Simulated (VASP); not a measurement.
# GW on CaO (Lime), part 2 of 5

Aim: the quasiparticle gap of CaO (Lime), and what it costs to get it. The cell is of the rock-salt type, one of the forms listed for this formula. The start is a cell from a database of measured crystal structures.

VASP 6.6.1, plane waves and PAW; the level of theory is named at each step.

So far, gap on the k-mesh (eV): step 3 (empty bands, functional PBE) 3.65.

### 4. evGW0

This step: evGW0 on PBE; plane waves and PAW (Ca_sv_GW, O_GW) (VASP 6.6.1).

The lowest NBANDSGW levels in G are updated for four passes while W stays fixed, so the result depends less on the starting levels.

Contents of INCAR:

```
SYSTEM = CaO
PREC = Accurate
ENCUT = 440
ISMEAR = 0
SIGMA = 0.01
LREAL = .FALSE.
GGA = PE
NBANDS = 184
ALGO = EVGW0
NELMGW = 4
ENCUTGW = 200
NOMEGA = 64
PRECFOCK = Fast
NBANDSGW = 16
LWAVE = .FALSE.
LCHARG = .FALSE.
```

Contents of POSCAR:

```
CaO
1.0
    0.0000000000      2.4065000000      2.4065000000
    2.4065000000      0.0000000000      2.4065000000
    2.4065000000      2.4065000000      0.0000000000
Ca O
1 1
Direct
    0.0000000000      0.0000000000      0.0000000000
    0.5000000000      0.5000000000      0.5000000000
```

Contents of KPOINTS:

```
Automatic mesh
0
Gamma
4 4 4
0 0 0
```

PAW data sets: Ca_sv_GW and O_GW (PBE family, release 64).

On the command line:

```
> mpirun -np 8 vasp_std
```

The program printed:

```text
[banner, memory and clock lines left out]
running    8 mpi-ranks, on    1 nodes
 distrk:  each k-point on    8 cores,    1 groups
 distr:  one band on    1 cores,    8 groups

 POSCAR found type information on POSCAR CaO
 POSCAR found :  2 types and       2 ions
 [... a notice as in an earlier step ...]

|                                                                             |
|           W    W    AA    RRRRR   N    N  II  N    N   GGGG   !!!           |
|           W    W   A  A   R    R  NN   N  II  NN   N  G    G  !!!           |
|           W    W  A    A  R    R  N N  N  II  N N  N  G       !!!           |
|           W WW W  AAAAAA  RRRRR   N  N N  II  N  N N  G  GGG   !            |
|           WW  WW  A    A  R   R   N   NN  II  N   NN  G    G                |
|           W    W  A    A  R    R  N    N  II  N    N   GGGG   !!!           |
|                                                                             |
|     The default for ENCUTGWSOFT is different in this version of VASP.       |
|     please manually set ENCUTGWSOFT =200 in the INCAR file.                 |
|                                                                             |

 LDA part: xc-table for (Slater+PW92), standard interpolation
 found WAVECAR, reading the header
 POSCAR, INCAR and KPOINTS ok, starting setup
 FFT: planning ... GRIDC
 FFT: planning ... GRID_SOFT
 FFT: planning ... GRID
 reading WAVECAR
 the WAVECAR file was read successfully
 initial charge from wavefunction
 available memory per node:    139.16 GB, setting MAXMEM to    142502

 The Fermi energy was updated, please check that it is located mid-gap
 values below the HOMO (VB) or above the LUMO (CB) will cause erroneous energies
 E-fermi :   6.4197

 calculate exact exchange contribution
 the WAVEDER file was read successfully
energies w=
    0.000    0.000    0.980    0.000    1.957    0.000    2.930    0.000
    3.897    0.000    4.856    0.000    5.805    0.000    6.743    0.000
    7.669    0.000    8.583    0.000    9.485    0.000   10.374    0.000
   11.251    0.000   12.116    0.000   12.971    0.000   13.815    0.000
   14.651    0.000   15.479    0.000   16.300    0.000   17.117    0.000
   17.931    0.000   18.743    0.000   19.555    0.000   20.370    0.000
   21.188    0.000   22.013    0.000   22.846    0.000   23.690    0.000
   24.547    0.000   25.420    0.000   26.312    0.000   27.226    0.000
   28.166    0.000   29.135    0.000   30.139    0.000   31.181    0.000
   32.267    0.000   33.404    0.000   34.598    0.000   35.858    0.000
   37.192    0.000   38.611    0.000   40.130    0.000   41.760    0.000
   43.522    0.000   45.435    0.000   47.524    0.000   49.822    0.000
   52.365    0.000   55.201    0.000   58.389    0.000   62.004    0.000
   66.145    0.000   70.940    0.000   76.563    0.000   83.252    0.000
   91.343    0.000  101.330    0.000  113.963    0.000  130.438    0.000
  152.801    0.000  184.843    0.000  234.487    0.000  321.521    0.000
 responsefunction array rank=     192
 LDA part: xc-table for (Slater+PW92), standard interpolation

 min. memory requirement per mpi rank    115.7 MB, per node    925.4 MB

 allocating   8 responsefunctions rank=   192
 shmem allocating  64 responsefunctions rank=   192
 response function shared by NCSHMEM nodes    1
 Doing            8  frequencies on each core in blocks of           64
NQ=   1    0.0000    0.0000    0.0000,
|.........|.........|.........|.........|.........|.........|.........|.........
 performed        227000 updates of chi_q(r,r)
[... 7 lines left out ...]
 performed        999000 updates of chi_q(r,r)
 total number of BLAS operations        248.44 Gflops
NQ=   4    0.2500    0.2500    0.0000,
|.........|.........|.........|.........|.........|.........|.........|.........
 performed       1397000 updates of chi_q(r,r)
 total number of BLAS operations        349.34 Gflops
NQ=   5    0.5000    0.2500    0.0000,
|.........|.........|.........|.........|.........|.........|.........|.........
 performed       1930000 updates of chi_q(r,r)
 total number of BLAS operations        493.84 Gflops
NQ=   6   -0.2500    0.2500    0.0000,
|.........|.........|.........|.........|.........|.........|.........|.........
 performed       2404000 updates of chi_q(r,r)
 total number of BLAS operations        616.86 Gflops
NQ=   7    0.5000    0.5000    0.0000,
|.........|.........|.........|.........|.........|.........|.........|.........
 performed       2713000 updates of chi_q(r,r)
 total number of BLAS operations        706.32 Gflops
NQ=   8   -0.2500    0.5000    0.2500,
|.........|.........|.........|.........|.........|.........|.........|.........
 performed       3116000 updates of chi_q(r,r)
 total number of BLAS operations        806.43 Gflops
 resolving degeneracies of screened two electron integrals

 calculate QP shifts <psi_nk| G(iteration)W_0 |psi_nk>: iteration 1
 allocating   8 responsefunctions rank=   192
 shmem allocating  64 responsefunctions rank=   192
 response function shared by NCSHMEM nodes    1
 Doing            8  frequencies on each core in blocks of           64
NQ=   1    0.0000    0.0000    0.0000,
|.........|.........|.........|.........|.........|.........|.........|.........
 performed        227000 updates of chi_q(r,r)
 total number of BLAS operations         51.94 Gflops
NQ=   2    0.2500    0.0000    0.0000,
|.........|.........|.........|.........|.........|.........|.........|.........
 performed        666000 updates of chi_q(r,r)
 total number of BLAS operations        162.04 Gflops
NQ=   3    0.5000    0.0000    0.0000,
|.........|.........|.........|.........|.........|.........|.........|.........
 performed        999000 updates of chi_q(r,r)
 total number of BLAS operations        248.44 Gflops
NQ=   4    0.2500    0.2500    0.0000,
|.........|.........|.........|.........|.........|.........|.........|.........
 performed       1397000 updates of chi_q(r,r)
 total number of BLAS operations        349.34 Gflops
NQ=   5    0.5000    0.2500    0.0000,
|.........|.........|.........|.........|.........|.........|.........|.........
 performed       1930000 updates of chi_q(r,r)
 total number of BLAS operations        493.84 Gflops
NQ=   6   -0.2500    0.2500    0.0000,
|.........|.........|.........|.........|.........|.........|.........|.........
 performed       2404000 updates of chi_q(r,r)
 total number of BLAS operations        616.86 Gflops
NQ=   7    0.5000    0.5000    0.0000,
|.........|.........|.........|.........|.........|.........|.........|.........
 performed       2713000 updates of chi_q(r,r)
 total number of BLAS operations        706.32 Gflops
NQ=   8   -0.2500    0.5000    0.2500,
|.........|.........|.........|.........|.........|.........|.........|.........
 performed       3116000 updates of chi_q(r,r)
 total number of BLAS operations        806.43 Gflops
 resolving degeneracies of screened two electron integrals

 calculate QP shifts <psi_nk| G(iteration)W_0 |psi_nk>: iteration 2
 allocating   8 responsefunctions rank=   192
 shmem allocating  64 responsefunctions rank=   192
 response function shared by NCSHMEM nodes    1
 Doing            8  frequencies on each core in blocks of           64
NQ=   1    0.0000    0.0000    0.0000,
|.........|.........|.........|.........|.........|.........|.........|.........
 performed        227000 updates of chi_q(r,r)
 total number of BLAS operations         51.94 Gflops
NQ=   2    0.2500    0.0000    0.0000,
|.........|.........|.........|.........|.........|.........|.........|.........
 performed        666000 updates of chi_q(r,r)
 total number of BLAS operations        162.04 Gflops
NQ=   3    0.5000    0.0000    0.0000,
|.........|.........|.........|.........|.........|.........|.........|.........
 performed        999000 updates of chi_q(r,r)
 total number of BLAS operations        248.44 Gflops
NQ=   4    0.2500    0.2500    0.0000,
|.........|.........|.........|.........|.........|.........|.........|.........
 performed       1397000 updates of chi_q(r,r)
 total number of BLAS operations        349.34 Gflops
NQ=   5    0.5000    0.2500    0.0000,
|.........|.........|.........|.........|.........|.........|.........|.........
 performed       1930000 updates of chi_q(r,r)
 total number of BLAS operations        493.84 Gflops
NQ=   6   -0.2500    0.2500    0.0000,
|.........|.........|.........|.........|.........|.........|.........|.........
 performed       2404000 updates of chi_q(r,r)
 total number of BLAS operations        616.86 Gflops
NQ=   7    0.5000    0.5000    0.0000,
|.........|.........|.........|.........|.........|.........|.........|.........
 performed       2713000 updates of chi_q(r,r)
 total number of BLAS operations        706.32 Gflops
NQ=   8   -0.2500    0.5000    0.2500,
|.........|.........|.........|.........|.........|.........|.........|.........
 performed       3116000 updates of chi_q(r,r)
 total number of BLAS operations        806.43 Gflops
 resolving degeneracies of screened two electron integrals

 calculate QP shifts <psi_nk| G(iteration)W_0 |psi_nk>: iteration 3
 allocating   8 responsefunctions rank=   192
 shmem allocating  64 responsefunctions rank=   192
 response function shared by NCSHMEM nodes    1
 Doing            8  frequencies on each core in blocks of           64
NQ=   1    0.0000    0.0000    0.0000,
|.........|.........|.........|.........|.........|.........|.........|.........
 performed        227000 updates of chi_q(r,r)
 total number of BLAS operations         51.94 Gflops
NQ=   2    0.2500    0.0000    0.0000,
|.........|.........|.........|.........|.........|.........|.........|.........
 performed        666000 updates of chi_q(r,r)
 total number of BLAS operations        162.04 Gflops
NQ=   3    0.5000    0.0000    0.0000,
|.........|.........|.........|.........|.........|.........|.........|.........
 performed        999000 updates of chi_q(r,r)
 total number of BLAS operations        248.44 Gflops
NQ=   4    0.2500    0.2500    0.0000,
|.........|.........|.........|.........|.........|.........|.........|.........
 performed       1397000 updates of chi_q(r,r)
 total number of BLAS operations        349.34 Gflops
NQ=   5    0.5000    0.2500    0.0000,
|.........|.........|.........|.........|.........|.........|.........|.........
 performed       1930000 updates of chi_q(r,r)
 total number of BLAS operations        493.84 Gflops
NQ=   6   -0.2500    0.2500    0.0000,
|.........|.........|.........|.........|.........|.........|.........|.........
 performed       2404000 updates of chi_q(r,r)
 total number of BLAS operations        616.86 Gflops
NQ=   7    0.5000    0.5000    0.0000,
|.........|.........|.........|.........|.........|.........|.........|.........
 performed       2713000 updates of chi_q(r,r)
 total number of BLAS operations        706.32 Gflops
NQ=   8   -0.2500    0.5000    0.2500,
|.........|.........|.........|.........|.........|.........|.........|.........
 performed       3116000 updates of chi_q(r,r)
 total number of BLAS operations        806.43 Gflops
 resolving degeneracies of screened two electron integrals

 calculate QP shifts <psi_nk| G(iteration)W_0 |psi_nk>: iteration 4
 entering main loop
```

Elapsed: 47 s, on 8 MPI ranks of Intel Xeon Platinum 8559C (Emerald Rapids), shared host; peak memory 1.4 GiB; 6 min of CPU time.

OUTCAR, selected parts (step 4):

```text
The static configuration has the point symmetry O_h .

 Found      8 irreducible k-points:

   k-points           NKPTS =      8   k-points in BZ     NKDIM =     64   number of bands    NBANDS=    184

   NELECT =      16.0000    total number of electrons

 E-fermi :   6.4197

 QP shifts <psi_nk| G(iteration)W_0 |psi_nk>: iteration 1
 for sc-GW calculations column KS-energies equals QP-energies in previous step
 and V_xc(KS)=  KS-energies - (<T + V_ion + V_H > + <T+V_H+V_ion>^1  + <V_x>^1)
 k-point   1 :       0.0000    0.0000    0.0000
  band No.  KS-energies  QP-energies   sigma(KS)   V_xc(KS)     V^pw_x(r,r')   Z            occupation Imag(sigma)
    ...
      5     -10.9170     -12.7465     -22.0215     -19.2065     -30.6791       0.6499       2.0000       0.8315
      6       4.5962       3.5615     -20.5331     -19.1462     -24.4870       0.7461       2.0000       0.1502
      7       4.5962       3.5615     -20.5331     -19.1462     -24.4870       0.7461       2.0000       0.1502
      8       4.5962       3.5615     -20.5331     -19.1462     -24.4870       0.7461       2.0000       0.1502
      9       9.2893       9.8942     -10.0512     -10.7910      -6.1390       0.8175       0.0000      -0.1033
     10      10.8145      12.6847     -11.2757     -13.6182      -6.5519       0.7984       0.0000      -0.1426
     11      10.8145      12.6847     -11.2757     -13.6182      -6.5519       0.7984       0.0000      -0.1426
     12      10.8145      12.6847     -11.2757     -13.6182      -6.5519       0.7984       0.0000      -0.1426
    ...

 k-point   2 :       0.2500    0.0000    0.0000
  band No.  KS-energies  QP-energies   sigma(KS)   V_xc(KS)     V^pw_x(r,r')   Z            occupation Imag(sigma)
    ...
      5     -10.2655     -12.1826     -22.9261     -20.0480     -30.8430       0.6661       2.0000       0.7313
      6       3.0737       1.8645     -18.1746     -16.5426     -21.9682       0.7409       2.0000       0.1749
      7       3.9443       2.8875     -19.6723     -18.2514     -23.5819       0.7437       2.0000       0.1599
      8       3.9443       2.8875     -19.6723     -18.2514     -23.5819       0.7437       2.0000       0.1599
      9      10.8366      12.4159     -11.0912     -13.0694      -6.5402       0.7984       0.0000      -0.1406
     10      11.4207      12.2757     -11.8462     -12.9229      -7.8658       0.7942       0.0000      -0.1212
     11      11.7621      13.8140     -11.9440     -14.5504      -7.0203       0.7873       0.0000      -0.1658
     12      11.7621      13.8140     -11.9440     -14.5504      -7.0203       0.7873       0.0000      -0.1658
    ...

 k-point   3 :       0.5000    0.0000    0.0000
  band No.  KS-energies  QP-energies   sigma(KS)   V_xc(KS)     V^pw_x(r,r')   Z            occupation Imag(sigma)
    ...
      5      -9.7521     -11.7144     -23.5026     -20.6058     -31.0685       0.6774       2.0000       0.6826
      6       1.9801       0.6591     -17.1064     -15.3050     -21.0635       0.7334       2.0000       0.2174
      7       3.4106       2.3322     -19.1410     -17.6735     -23.1025       0.7349       2.0000       0.1739
      8       3.4106       2.3322     -19.1410     -17.6735     -23.1025       0.7349       2.0000       0.1739
      9      11.6303      13.4433     -13.5280     -15.8728      -9.0487       0.7732       0.0000      -0.1588
     10      12.9247      15.2417     -13.0800     -16.1128      -7.8593       0.7640       0.0000      -0.2007
     11      12.9247      15.2417     -13.0800     -16.1128      -7.8593       0.7640       0.0000      -0.2007
     12      13.0424      13.5661      -9.1597      -9.8096      -4.7798       0.8057       0.0000      -0.1552
    ...

 QP shifts <psi_nk| G(iteration)W_0 |psi_nk>: iteration 2
 k-point   1 :       0.0000    0.0000    0.0000
  band No. old QP-enery  QP-energies   sigma(KS)   T+V_ion+V_H  V^pw_x(r,r')   Z            occupation Imag(sigma)
    ...
      5     -12.7465     -13.2981     -21.8949       8.2895     -30.6791       0.6422       2.0000       0.8709
      6       3.5615       3.3382     -20.4797      23.7424     -24.4870       0.7473       2.0000       0.1516
      7       3.5615       3.3382     -20.4797      23.7424     -24.4870       0.7473       2.0000       0.1516
      8       3.5615       3.3382     -20.4797      23.7424     -24.4870       0.7473       2.0000       0.1516
      9       9.8942      10.0123     -10.0428      20.0804      -6.1390       0.8240       0.0000      -0.0996
     10      12.6847      13.0021     -11.3512      24.4326      -6.5519       0.8000       0.0000      -0.1416
     11      12.6847      13.0021     -11.3512      24.4326      -6.5519       0.8000       0.0000      -0.1416
     12      12.6847      13.0021     -11.3512      24.4326      -6.5519       0.8000       0.0000      -0.1416
    ...

 QP shifts <psi_nk| G(iteration)W_0 |psi_nk>: iteration 3
 k-point   1 :       0.0000    0.0000    0.0000
  band No. old QP-enery  QP-energies   sigma(KS)   T+V_ion+V_H  V^pw_x(r,r')   Z            occupation Imag(sigma)
    ...
      5     -13.2981     -13.4517     -21.8260       8.2895     -30.6791       0.6445       2.0000       0.8960
      6       3.3382       3.2888     -20.4703      23.7424     -24.4870       0.7476       2.0000       0.1514
      7       3.3382       3.2888     -20.4703      23.7424     -24.4870       0.7476       2.0000       0.1514
      8       3.3382       3.2888     -20.4703      23.7424     -24.4870       0.7476       2.0000       0.1514
      9      10.0123      10.0318     -10.0445      20.0804      -6.1390       0.8244       0.0000      -0.0995
     10      13.0021      13.0481     -11.3724      24.4326      -6.5519       0.7910       0.0000      -0.1496
     11      13.0021      13.0481     -11.3724      24.4326      -6.5519       0.7910       0.0000      -0.1496
     12      13.0021      13.0481     -11.3724      24.4326      -6.5519       0.7910       0.0000      -0.1496
    ...

 QP shifts <psi_nk| G(iteration)W_0 |psi_nk>: iteration 4
 k-point   1 :       0.0000    0.0000    0.0000
  band No. old QP-enery  QP-energies   sigma(KS)   T+V_ion+V_H  V^pw_x(r,r')   Z            occupation Imag(sigma)
    ...
      5     -13.4517     -13.4922     -21.8039       8.2895     -30.6791       0.6450       2.0000       0.9049
      6       3.2888       3.2775     -20.4687      23.7424     -24.4870       0.7475       2.0000       0.1514
      7       3.2888       3.2775     -20.4687      23.7424     -24.4870       0.7475       2.0000       0.1514
      8       3.2888       3.2775     -20.4687      23.7424     -24.4870       0.7475       2.0000       0.1514
      9      10.0318      10.0346     -10.0451      20.0804      -6.1390       0.8252       0.0000      -0.0996
     10      13.0481      13.0541     -11.3769      24.4326      -6.5519       0.7901       0.0000      -0.1525
     11      13.0481      13.0541     -11.3769      24.4326      -6.5519       0.7901       0.0000      -0.1525
     12      13.0481      13.0541     -11.3769      24.4326      -6.5519       0.7901       0.0000      -0.1525
    ...

[... 7 parts as in an earlier step ...]

[... 26 further parts left out ...]
```

This step gave:

| Item | Value |
| --- | --- |
| quasiparticle gap on the mesh | 6.448 eV |
| smallest direct quasiparticle gap on the mesh | 6.757 eV |
| gap of the starting orbitals on the mesh | 3.647 eV |

QP gap by iteration, by row:

| iteration | gap (eV) | direct gap (eV) |
| --- | --- | --- |
| 1 | 5.913 | 6.333 |
| 2 | 6.347 | 6.674 |
| 3 | 6.431 | 6.743 |
| 4 | 6.448 | 6.757 |

GW takes the gap from 3.647 to 6.448 eV. The last pass still moved it by +17 meV. The value holds for 184 bands, ENCUTGW = 200 eV and this mesh, and isn't shown to be converged in them.

### Going back to the frequency grid

VASP gave no warning about it, but the frequency grid of the run of step 4 is coarse. NOMEGA = 64 has to cover frequencies up to 322 eV, and near 10 eV its points are 0.89 eV apart. A coarse grid also brings a wide broadening, because the default CSHIFT goes as OMEGAMAX/NOMEGA, and that shifts the quasiparticle levels.

The rerun takes more frequencies, sets the end of the grid's dense part (OMEGAMAX), and fixes CSHIFT so that grid and broadening can be tested one at a time. After a fresh ground state and empty bands, the GW step runs with these changes:

```diff
-NOMEGA = 64
+NOMEGA = 384
+MAXMEM = 1400
+OMEGAMAX = 30
+CSHIFT = 0.2
```

MAXMEM only caps each rank's memory. Started by `mpirun -np 8 vasp_std`, it gives these band edges in OUTCAR:

```text
 k-point   1 :       0.0000    0.0000    0.0000
  band No. old QP-enery  QP-energies   sigma(KS)   T+V_ion+V_H  V^pw_x(r,r')   Z            occupation Imag(sigma)
    ...
      8       3.3031       3.2924     -20.4536      23.7424     -24.4870       0.7482       2.0000       0.0408
    ...
 k-point   7 :       0.5000    0.5000    0.0000
  band No. old QP-enery  QP-energies   sigma(KS)   T+V_ion+V_H  V^pw_x(r,r')   Z            occupation Imag(sigma)
    ...
      9       9.6968       9.7012      -9.8036      19.5056      -5.5867       0.8300       0.0000      -0.0390
```

One finer run alone wouldn't show convergence, so it is part of a series:

| run | NOMEGA | OMEGAMAX (eV) | CSHIFT (eV) | spacing near 10 eV (eV) | gap (eV) | wall time |
| --- | --- | --- | --- | --- | --- | --- |
| first run | 64 | default | default | 0.89 | 6.448 | 47 s |
| the same again | 64 | default | default | 0.89 | 6.448 | 79 s |
| test | 192 | 30 | 0.4 | 0.30 | 6.432 | 1.8 min |
| test | 192 | 30 | 0.2 | 0.30 | 6.416 | 1.7 min |
| rerun | 384 | 30 | 0.2 | 0.15 | 6.409 | 2.7 min |

Doubling the grid from 192 to 384 points moves the gap by 7 meV. Halving the broadening from 0.4 to 0.2 eV moves it by 16 meV. That leaves about 0.02 eV of doubt from the frequency integration. The first run was on 8 MPI ranks of Intel Xeon Platinum 8559C (Emerald Rapids), shared host. The new runs used another build of VASP 6.6.1, on 8 MPI ranks of AMD EPYC (Zen 4) in a virtual machine, shared host.

The quasiparticle gap on this mesh is 6.41 eV, not 6.45 eV: the first grid put it 0.04 eV too high. The GW correction to the starting gap is +2.76 eV in place of +2.80 eV. The smallest direct gap goes from 6.76 to 6.72 eV. Any other number above that rests on the quasiparticle levels is still that of the coarse grid. The reruns keep the bands, response cutoff and k mesh of the first, so they say nothing about convergence in those.

(Continued in part 3 of 5.)

[Lines on the potential files, build, host, timing and source positions are cut from VASP's logs without a mark.]

[Logs are printed without paths, hosts, clocks, repeated set-up lines and the standing remarks that a program may print on its own settings, such as how far it seeks lower states.]

[Hosts, paths, dates, database ids (printed as entryN), source tags and the programs' standing remarks are cut or masked in the printed files.]

[Pressures printed for these runs are not shown converged in the cutoff: they can be off by several GPa and have the wrong sign.]
